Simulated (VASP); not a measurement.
Runs of VASP 6.6.1 on MgO. The structure is that of space group P4/mmm (No. 123), or close to it. The cells are those of the table. 

```csv
task,level,potentials or basis,cell,cutoff (eV),second run,gap on the mesh (eV),pressure (GPa),relaxed volume (Å³/atom)
relaxation of cell and atoms,PBE,"VASP PAW PBE potentials, release 64 (Mg_sv, O)","relaxed from a = 2.829, b = 2.829, c = 5.073 Å, 2 atoms",600,valence_matched,2.04,0.1,(b)
single point,PBE+D4,"VASP PAW PBE potentials, release 64 (Mg, O)","a = 2.829, b = 2.829, c = 5.073 Å, 2 atoms",520,-,2.26,-1.1,-
relaxation of cell and atoms,PBE,"VASP PAW PBE potentials, release 64 (Mg, O)","relaxed from a = 2.829, b = 2.829, c = 4.537 Å, 2 atoms",600,-,(c),0.0,18.10
single point,PBE,"VASP PAW PBE potentials, release 64 (Mg, O)","a = 2.829, b = 2.829, c = 5.073 Å, 2 atoms",520,-,2.26,(a),-
relaxation of cell and atoms,PBE,"VASP PAW PBE potentials, release 64 (Mg, O)","relaxed from a = 2.829, b = 2.829, c = 5.073 Å, 2 atoms",600,-,2.15,0.0,18.49
```

Alike in all rows: no spin polarisation; k mesh 10 × 10 × 6; smearing gaussian 0.02 eV.

Question: Fill in the values left out.

Answer: (a) -0.2; (b) 17.22; (c) 2.12.

Caveats: the cutoff is under 1.25 times the usual one of these potentials, so pressure, stress and relaxed cells hold a basis-set (Pulay) error (some runs); the volume moved by over 15 % at a fixed basis, so the end points are rough (some runs).

A k mesh can miss the band edges.

The runs don't all hold the same shells in valence.

A second look at the settings:

A setting needs another look in one of the VASP runs behind these results (MgO, PBE, 10×10×6 mesh, Mg_sv). ENCUT = 600 eV leaves little margin over the default cutoff (ENMAX) of the Mg_sv potential. An incomplete basis shows most in the stress, where it acts as a false pressure (Pulay stress), and so also in a relaxed cell. The usual choice for stresses is about 1.3 times the largest ENMAX.

The run was repeated with this line in the INCAR, all else as before:

```
ENCUT = 650
```

|  | first run | second run |
| --- | --- | --- |
| relaxed volume per atom (Å³) | 17.22 | 17.61 |
| relaxed length of the third cell vector (Å) | 4.309 | 4.407 |
| gap on the k mesh (eV) | 2.04 | 2.08 |

With the change the relaxed volume per atom grows by 0.39 Å³ (2.3 %). As far as this setting goes, the second run's values are the better ones. But the second run ends far from its input cell, whose plane waves it kept, so it should be relaxed again from there. The other settings and the input cell are as before, and weren't tested.

Both runs used VASP 6.6.1, the later one in a build with local bug fixes that don't change this comparison. The second took 176 s on one core of an Intel Xeon 6975P-C, on a shared host.

The runs were launched with:

```sh
mpirun -np 1 vasp_std > vasp.out
```
